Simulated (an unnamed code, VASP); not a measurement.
## One calculation of MgZrH4, two programs

```
Mg Zr H
1.0
     1.99175    1.14994    4.88944
    -1.99175    1.14994    4.88944
     0.00000   -2.29987    4.88944
Mg Zr H
1 1 4
Direct
  0.62950 0.62950 0.62950
  0.85677 0.85677 0.85677
  0.34812 0.61642 0.34812
  0.34812 0.34812 0.61642
  0.61642 0.34812 0.34812
  0.32433 0.32433 0.32433
```

Alike in both runs: task relaxation of cell and atoms; functional PBE; k mesh 4 × 4 × 4; occupations gaussian, width 0.15 eV; no spin polarisation.

|  | VASP | unnamed code |
| --- | --- | --- |
| version | VASP 6.6.1 | unnamed code |
| potentials or method | VASP PAW PBE potentials, release 64 (Mg_sv, Zr_sv, H), cutoff 600 eV | scalar-relativistic, plane waves, PAW |
| valence electrons in the cell | 26 | 26 |

The unnamed code gave:

| Quantity | Value |
| --- | --- |
| gap on the k mesh at the Fermi level, each at its own relaxed structure (eV) | none |
| relaxed volume (Å³/atom) | 9.67 |
| relaxed cell length with the largest relative difference (Å) | 5.713 |

Problem. What did VASP give for the same quantities?

Solution. gap on the k mesh at the Fermi level, each at its own relaxed structure (eV): none; relaxed volume (Å³/atom): 9.61; relaxed cell length with the largest relative difference (Å): 5.697.

A gap of «none» marks a metal or a gap that the smearing closes.

The k mesh is coarse, so the values compare programs but aren't converged. Noted on VASP's run: the cutoff is short for stress, so the pressure is rough.

Refining the calculation:

A setting needs another look in the VASP run above. ENCUT = 600 eV leaves little margin over the default cutoff (ENMAX) of the Mg_sv potential. An incomplete basis shows most in the stress, where it acts as a false pressure (Pulay stress), and so also in a relaxed cell. The usual choice for stresses is about 1.3 times the largest ENMAX.

The run was repeated with this line in the INCAR, and nothing else changed:

```
ENCUT = 650
```

|  | first run | second run |
| --- | --- | --- |
| relaxed volume per atom (Å³) | 9.61 | 9.54 |
| relaxed length of the first cell vector (Å) | 5.697 | 5.689 |

With the change the relaxed volume per atom shrinks by 0.07 Å³ (0.7 %). As far as this setting goes, the second run's values are the better ones. But the second run ends far from its input cell, whose plane waves it kept, so it should be relaxed again from there. The other settings and the input cell are as before, and weren't tested.

Both runs used VASP 6.6.1, the later one in a build with local bug fixes that don't change this comparison.

Launch commands:

- VASP: `mpirun -np 1 vasp_std > vasp.out`
- unnamed code: `dft run input.yaml --threads 1 --pin off --max-ram 2560MiB --backend cpu --events-out ev --progress --plain --runs-dir out`
